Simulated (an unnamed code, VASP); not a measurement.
# MgI2 in two plane-wave programs, part 2 of 2

Wanted: the spread between two codes on one cell, functional and k mesh. The cell is taken from a series of runs on this material, whose earlier steps may have relaxed, scaled, displaced or heated it; both programs get it as it stands.

VASP 6.6.1 and the unnamed code.

So far: The structure; VASP: zone-centre phonons, LDA.

### 3. The unnamed code: zone-centre phonons, LDA

Level of this step: the unnamed code beside VASP: Kohn-Sham DFT, plane waves, LDA (unnamed code).

The unnamed code runs on its default PAW (the set named soft_2) files.

The same cell, functional (in two slightly different forms) and mesh now go to the unnamed code, which takes its cutoff from its data sets.

Contents of input.yaml:

```yaml
crystal:
  lattice:
    - [4.0713661588, 0.0, 0.0]
    - [-2.0356830794, 3.5259065216, 0.0]
    - [0.0, 0.0, 30.4]
  atoms:
    - { symbol: Mg, position: [0.0, 0.0, 0.3289473684] }
    - { symbol: I, position: [0.3333333333, 0.6666666667, 0.3834184131] }
    - { symbol: I, position: [0.6666666667, 0.3333333333, 0.2744763238] }
  periodic: [true, true, false]
kpoints:
  mp_grid: { grid: [6, 6, 1] }
hamiltonian:
  xc: lda
scf:
  occupations: { method: fixed }
output:
  eigenvalues: true
phonons:
  method: dfpt
  qmesh: [3, 3, 1]
  temperatures: { t_max: 1000, t_step: 50 }
  qpath:
    path:
      - [0.0, 0.0, 0.0]
      - [0.5, 0.0, 0.0]
      - [0.33333333, 0.33333333, 0.0]
      - [0.0, 0.0, 0.0]
    npoints: 10
  isolated: true
  non_analytic_term:
    high_frequency_dielectric_tensor: [[1.8074, 0.0, 0.0], [0.0, 1.8074, 0.0], [0.0, 0.0, 1.1717]]
    born_effective_charges:
      - { species: Mg, tensor: [[2.4441, 0.0, 0.0], [0.0, 2.4441, 0.0], [0.0, 0.0, 0.3896]] }
      - { species: I, tensor: [[-1.222, 0.0, 0.0], [0.0, -1.222, 0.0], [0.0, 0.0, -0.1948]] }
      - { species: I, tensor: [[-1.222, 0.0, 0.0], [0.0, -1.222, 0.0], [0.0, 0.0, -0.1948]] }
    source: "zone-centre run at this cell"
```

Command:

```sh
dft run input.yaml --threads 4 --pin off --max-ram 14336MiB --backend cpu --events-out ev --progress --plain --runs-dir out
```

Numbers of over 12 decimals in the logs are rounded to 6 here.

The log of the run:

```text
Warning: phonons: the dynamical matrix that this run interpolates holds no multipole term above the dipole-dipole one, and a site of this crystal is no centre of inversion, so its interpolated transverse optical and acoustic branches and sound speeds can stay off near Gamma, and the density of states and the thermodynamics with them. What a run solves at a wave vector of phonons.qpoints, Gamma apart, where the deck admits one, is free of this, and under fd what a larger phonons.supercell samples
Warning: crystal.symmetry: narrowed to the stabiliser of the run's FFT grids — unitary ops 12 → 6. A phonons.method: dfpt run fills in the rows of the dynamical matrix that it does not solve by its symmetry operations, which is exact only for operations that map its FFT grids onto themselves: filled in by any other, the frequencies could depend on the order in which like atoms are typed, or, by more than the grids' own error, on where the crystal sits among the grids' points. Excluded: 6 operations. The run can therefore solve more perturbations, solve them on more k-points, or both, and cost more. [rest of the remark cut]
Engine: dft, x86_64-unknown-linux-gnu
Pseudopotentials: kind: paw
Pseudopotential: Mg, paw, valence charge 10, recommended cutoff 420 eV (normal), Mg.paw
Pseudopotential: I, paw, valence charge 17, recommended cutoff 420 eV (normal), I.paw
Functional definition: SPW92
  exchange = slater_x
  correlation = pw_c
Crystal: 3 atoms, lattice volume = 436.400 Å³
Basis set: ecut = 420 eV, 8513 PW (Γ), exchange–correlation on 60×60×432 points (8 copies of the dense FFT grid, shifted against one another)
Bands: 27, of which v1, the nominal top of the filled ones, is band 22 counted from 1 (21 counted from 0)
Symmetry: 12 space group operations
k-points: 7 of 36 (irreducible under 6 space group operations, time reversal used)
Non-local potential: Mg, projectors of the file, l = 0: 3, l = 1: 2, l = 2: 1
Non-local potential: I, projectors of the file, l = 0: 2, l = 1: 2, l = 2: 2, l = 3: 2
PAW form: soft (Blöchl's): semilocal exchange-correlation on the pseudo side does not see the compensation charge
PAW frozen core: Mg, regenerated for the run's functional, and the local potential with it (the file was generated under x = pbe(κ = 0.804, μ = 0.219515), c = pbe(β = 0.066725))
PAW frozen core: I, regenerated for the run's functional, and the local potential with it (the file was generated under x = pbe(κ = 0.804, μ = 0.219515), c = pbe(β = 0.066725))
PAW one-centre angular grid: Mg, 110 points (default); XC on 64 Gauss nodes
PAW one-centre angular grid: I, 590 points (default); XC on 64 Gauss nodes
Initial density: superposition of atomic densities (neutral atoms: chi_scale 0, normalization atom), corrected by the library's trained network
Initial wavefunctions: pseudopotential atomic-orbital guess
Functional: x = slater, c = lda
SCF iter   1: F=—  HF=-16616.438160 eV  |F-HF|=—  |Δ(HF+E_count)|=         —  Δρ=2.39e-3  dr2=1.12e-2  ethr=1.77e-3  ⟨swp⟩=10.1  Hψ=1023  notcnv=0  defer=18
preconditioner: auto → Resta (q_TF=auto, 1.861 Å⁻¹)  ε∞=1.5  [insulator: Δε(μ)=3.515 eV  Ē_g=10.282 eV  n_scr=48 (ndim 8)  ℏωp=7.1 eV  f_vac=0.761  ε∞_Penn≈1.5  vacuum switching on, ρ_ref=7.7e-3 e/Å³]
SCF iter   2: F=—  HF=-16616.431173 eV  |F-HF|=—  |Δ(HF+E_count)|=   6.99e-3  Δρ=1.01e-3  dr2=1.84e-3  ethr=2.55e-5  ⟨swp⟩=5.1  Hψ=487  notcnv=0  defer=20
SCF iter   3: F=—  HF=-16616.431203 eV  |F-HF|=—  |Δ(HF+E_count)|=   2.99e-5  Δρ=2.99e-4  dr2=5.08e-4  ethr=4.18e-6  ⟨swp⟩=3.3  Hψ=374  notcnv=0  defer=20
SCF iter   4: F=—  HF=-16616.431160 eV  |F-HF|=—  |Δ(HF+E_count)|=   4.30e-5  Δρ=8.89e-5  dr2=5.22e-5  ethr=1.15e-6  ⟨swp⟩=4.0  Hψ=418  notcnv=0  defer=20
SCF iter   5: F=—  HF=-16616.431164 eV  |F-HF|=—  |Δ(HF+E_count)|=   4.26e-6  Δρ=1.46e-5  dr2=8.48e-7  ethr=1.19e-7  ⟨swp⟩=3.1  Hψ=267  notcnv=0  defer=20
SCF iter   6: F=—  HF=-16616.431211 eV  |F-HF|=—  |Δ(HF+E_count)|=   4.62e-5  Δρ=3.08e-6  dr2=4.50e-8  ethr=1.93e-9  ⟨swp⟩=3.9  Hψ=431  notcnv=0  defer=19
SCF iter   7: F=—  HF=-16616.431211 eV  |F-HF|=—  |Δ(HF+E_count)|=   2.28e-7  Δρ=6.48e-7  dr2=2.09e-9  ethr=1.02e-10  ⟨swp⟩=3.6  Hψ=353  notcnv=0  defer=19
SCF iter   8: F=—  HF=-16616.431211 eV  |F-HF|=—  |Δ(HF+E_count)|=   1.02e-8  Δρ=1.35e-7  dr2=1.08e-10  ethr=4.76e-12  ⟨swp⟩=2.7  Hψ=304  notcnv=0  defer=19
SCF iter   9: F=-16616.431211 eV  HF=-16616.431211 eV  |F-HF|=1.60e-10  |Δ(HF+E_count)|=   1.30e-9  Δρ=1.83e-8  dr2=1.66e-12  ethr=1.00e-12  ⟨swp⟩=35.7  Hψ=2016  notcnv=0
SCF 1 converged in 9 iterations: F = -16616.431211 eV  dr2 = 1.66e-12
  greatest PAW one-centre occupation: 1.000 electrons in one spin orbital (limit 2), on the Mg atom at site 0 (counted from 0), in its partial waves of l = 0
NSCF: frozen V_eff on 7 k-points
NSCF: frozen V_eff on 13 k-points
DFPT response loops at q = (0, 0, 0) (fractional): preconditioner auto → none (the input reference at scf.mixing.eps_inf says where Resta's filter doesn't serve); β = 0.50; Broyden in place of MSR1
NSCF: frozen V_eff on 42 k-points
DFPT response loops at q = (0, 0.333333, 0) (fractional): mixed as the last ones told, above
NSCF: frozen V_eff on 42 k-points
DFPT response loops at q = (0.333333, 0.333333, 0) (fractional): mixed as the last ones told, above
SCF converged after 9 iterations
Free energy (F): -16616.431211 eV
Harris-Foulkes:  -16616.431211 eV  (|F-HF|=1.60e-10)
Internal energy: -16616.431211 eV  (E = F + TS)
E sigma→0 (E₀):  -16616.431211 eV
Fermi energy:    -6.475997 eV
--- Per-component energies (eV) ---
  E_band       = -1622.123448
  E_kinetic    = 457.298999
  E_local      = -76523.809024  (includes V_loc(G=0)·N_el)
  E_nonlocal   = -74.639598
  E_hartree    = 37842.433447
  E_xc         = -284.085959
  E_vxc        = -295.671699  (∫ρ·V_xc dr)
  E_paw        = -9592.306260  (= ΣΔE_a)
  E_vpaw       = -870.168974  (= ΣTr[D̂ρ^β])
  E_aug_tail   = 0.000105  (compensation charges beyond the density's cutoff)
  E_ewald      = 31556.964169
  E_core_change = 1.712909  (= ΣΔE_core)
  E_smearing   = -0.000000  (= −TS)
  E_closure    = 0.000000  (closes the sum)
  Σ components = -16616.431211   (vs F -16616.431211, Δ=0.00e0)
--- Band table (eV; the first three rows and the last of 7) ---
  k-point 0: bands = [... 18 lower, -6.7762, -6.7762, -6.4760, -6.4760, -2.4283, -1.6655 (-1.6655°), -0.4195 (-0.4240°), -0.3714, ... 1 higher]
  k-point 1: bands = [... 18 lower, -7.3764, -7.1327, -7.0978, -6.5800, -1.7125, -1.0882 (-1.0883°), -0.3793 (-0.3801°), -0.2831, ... 1 higher]
  k-point 2: bands = [... 18 lower, -8.1941, -7.5609, -7.1692, -6.8605, -2.4756, -1.1429, -0.6037 (-0.6037°), 0.3582, ... 1 higher]
  k-point 6: bands = [... 18 lower, -9.1690, -8.6423, -7.3775, -7.3775, -2.0932, -0.1407, -0.1407, 1.5222, ... 1 higher]
  ° read free of the cell's end (the report's vacuum.weakly_bound_levels)
--- Phonons (Γ-DFPT): 6 representative perturbations + reference (Σ response iterations 22) ---
  ASR residual: 2.948e-5 → 0.000e0 eV/Å²; symmetrization residual: 6.237e-6 eV/Å²
  The last average, over the group as it would stand without the narrowing to the FFT grids, took up to 7.954e-6 eV/Å² of the zone centre's force constants
  ASR residual per site (eV/Å²): 1.66e-5 2.72e-5 2.95e-5
  Γ frequencies (cm⁻¹): 0.00 0.00 0.00 64.64 64.64 106.36 185.28 185.28 296.83
--- Phonons (arbitrary-q DFPT): 3 irreducible q on the 3×3×1 mesh ---
  q = [0.0000, 0.0000, 0.0000] (star 1, of the zone-centre solve; hermiticity 1.74e-6, symmetrization 4.30e-12, taken by the last average 1.11e-6): -0.00 0.00 0.00 64.64 64.64 106.36 185.28 185.28 296.83
  q = [0.0000, 0.3333, 0.0000] (star 6, 9 solved perturbations on 21 of 36 k-point pairs; hermiticity 1.39e-6, symmetrization 4.53e-10, taken by the last average 1.19e-6): 40.46 49.11 67.94 74.80 93.65 102.45 185.69 199.87 261.52
  q = [0.3333, 0.3333, 0.0000] (star 2, 6 solved perturbations in 93 linear systems a pass and spin channel, the states on 21 of 36 k-point pairs; hermiticity 3.07e-6, symmetrization 5.93e-7, taken by the last average 7.87e-7): 60.52 72.56 72.56 88.95 88.95 99.12 182.45 220.97 220.97
  sum rule: each row above includes the acoustic sum rule's correction from the zone centre's row sums; it moved no ω² by more than (0.43 cm⁻¹)²
  mesh force constants: q→R imaginary residual 1.48e-16; ASR residual 2.948e-5 → 0.000e0 eV/Å²; symmetrization residual 3.109e-15 eV/Å²
  interpolated dispersion: 31 rows × 9 modes
  density of states and harmonic sums: on the 18×18×1 q-mesh, interpolated from the force constants of a 3×3×1 supercell (with the dipole–dipole term of supplied tensors)
  largest difference from the sums on the solved wave vectors: F 9.06e-2 eV, S 1.14e-4 and C_V 2.31e-5 eV/K
  zero-point energy: 0.066512 eV/cell   skipped modes (ω ≤ 0): 6, of them read as no rigid motion or as one in doubt: 3 (5.556e-2 modes/cell left out, lowest -6.96 cm⁻¹)   left out of the sums: 7.20e-3 of the cell's modes: C_V's classical limit lies that fraction below 3 k_B per atom; for a crystal, a wire or a layer, F and S can be off by more, and a phonons.interpolated_qmesh denser along its periods is the remedy for the sampling
```

It took 68 s on 4 threads of Intel Xeon 6975P-C (Granite Rapids), shared host; peak memory 1.4 GiB.

The column dr2 measures how far the density is from self-consistency, as an energy; F and HF (Harris–Foulkes) agree once it is small.

### 4. Differences

Known differences besides the potentials themselves: the two LDA forms differ slightly; fixed occupations in the unnamed code, narrow Gaussian smearing in VASP; the unnamed code cuts the interaction across the vacuum, VASP repeats the sheet with a dipole correction (LDIPOL); VASP's run holds the zone centre alone; the data sets hold 44 valence electrons in the unnamed code (on its default PAW (the set named soft_2) files) and 16 in VASP; the cutoff is 420 eV in the unnamed code and 600 eV in VASP; VASP's log shows a relativistic correction to its local exchange, the unnamed code's none. Total energies have different zeros and are not compared.

The two programs side by side:

| quantity | unnamed code | VASP | difference |
| --- | --- | --- | --- |
| frequency 1 of the sorted lists (cm⁻¹) | 0.0 | -165.4 | +165.4 |

That frequency is where the two lists differ most. Here are all the zone-centre modes by rising frequency (cm⁻¹; imaginary ones negative). Three are rigid translations and should lie at zero:

| program | modes |
| --- | --- |
| unnamed code | 0.0, 0.0, 0.0, 64.6, 64.6, 106.4, 185.3, 185.3, 296.8 |
| VASP | -165.4, 0.0, 0.0, 64.7, 64.7, 106.7, 186.0, 186.0, 319.2 |

Not compared: the zone-centre modes one by one (VASP has an acoustic mode far from zero). Where the cell holds vacuum, a pressure given here is an average over it and none of the material.

### 5. Results

* difference in frequency 1 of the sorted lists (zone-centre phonons, LDA): 165 cm⁻¹

What this shows: The difference in frequency 1 of the sorted lists is 165 cm⁻¹ (zone-centre phonons, LDA). The data sets hold unlike numbers of valence electrons (44 in the unnamed code and 16 in VASP), so part of the differences may come from the potentials. What causes the difference of the zone-centre phonons, LDA pair stays open here. How closely two codes agree says nothing of how well the functional describes the real material.

### Going back: the dipole correction in a response run

The run discussed here is shown in an earlier part, not in this one.

The input of VASP's phonon run of MgI2 at LDA combines linear response (IBRION = 8) with the dipole correction (LDIPOL). VASP doesn't warn of that, but in this version the combination can spoil the modes that move atoms along the normal. The modes show it: a free slab can be moved in any direction at no cost, so three of them must be zero, yet only two lie within 10 cm⁻¹ of zero.

The rerun leaves the dipole correction out. Changes to INCAR:

```diff
-LDIPOL = .TRUE.
-IDIPOL = 3
-DIPOL = 0.5 0.5 0.329
-LVHAR = .TRUE.
```

Before and after:

| run | LDIPOL |
| --- | --- |
| first run | on |
| rerun | off |
| finite displacements | on |

The modes in cm⁻¹, with imaginary ones negative and each column sorted, so that a row need not be the same vibration throughout:

| no. | first run | rerun | finite displacements | unnamed code, unchanged |
| --- | --- | --- | --- | --- |
| 1 | -165.4 | 0.0 | 0.0 | 0.0 |
| 2 | 0.0 | 0.0 | 0.0 | 0.0 |
| 3 | 0.0 | 0.0 | 0.0 | 0.0 |
| 4 | 64.7 | 64.7 | 64.7 | 64.6 |
| 5 | 64.7 | 64.7 | 64.7 | 64.6 |
| 6 | 106.7 | 106.7 | 106.7 | 106.4 |
| 7 | 186.0 | 186.0 | 186.0 | 185.3 |
| 8 | 186.0 | 186.0 | 186.0 | 185.3 |
| 9 | 319.2 | 296.0 | 297.5 | 296.8 |

Finite displacements (IBRION = 6) are an independent check, and do work with the dipole correction. Row by row, the rerun and that check differ by at most 1.6 cm⁻¹. Differences are taken before rounding. The first run was on 2 MPI ranks of AMD EPYC 9R45 (Zen 5), shared host. The new runs used another build of VASP 6.6.1, on 2 MPI ranks of AMD EPYC (Zen 4) in a virtual machine, shared host.

Row by row, the first run and the rerun differ most at no. 1 (-165.4 against 0.0 cm⁻¹) and no. 9 (319.2 against 296.0 cm⁻¹). Row by row, the rerun and the unnamed code differ by at most 0.8 cm⁻¹. These values supersede the first ones. Other numbers and conclusions above still rest on the first settings, and may be off too.

[Lines on the potential files, build, host, timing and source positions are cut from VASP's logs without a mark.]

[Logs are printed without paths, hosts, clocks, repeated set-up lines and the standing remarks that a program may print on its own settings, such as how far it seeks lower states.]

[Hosts, paths, dates, database ids (printed as entryN), source tags and the programs' standing remarks are cut or masked in the printed files.]

[VASP runs that did not converge can be left out without a line of their own.]
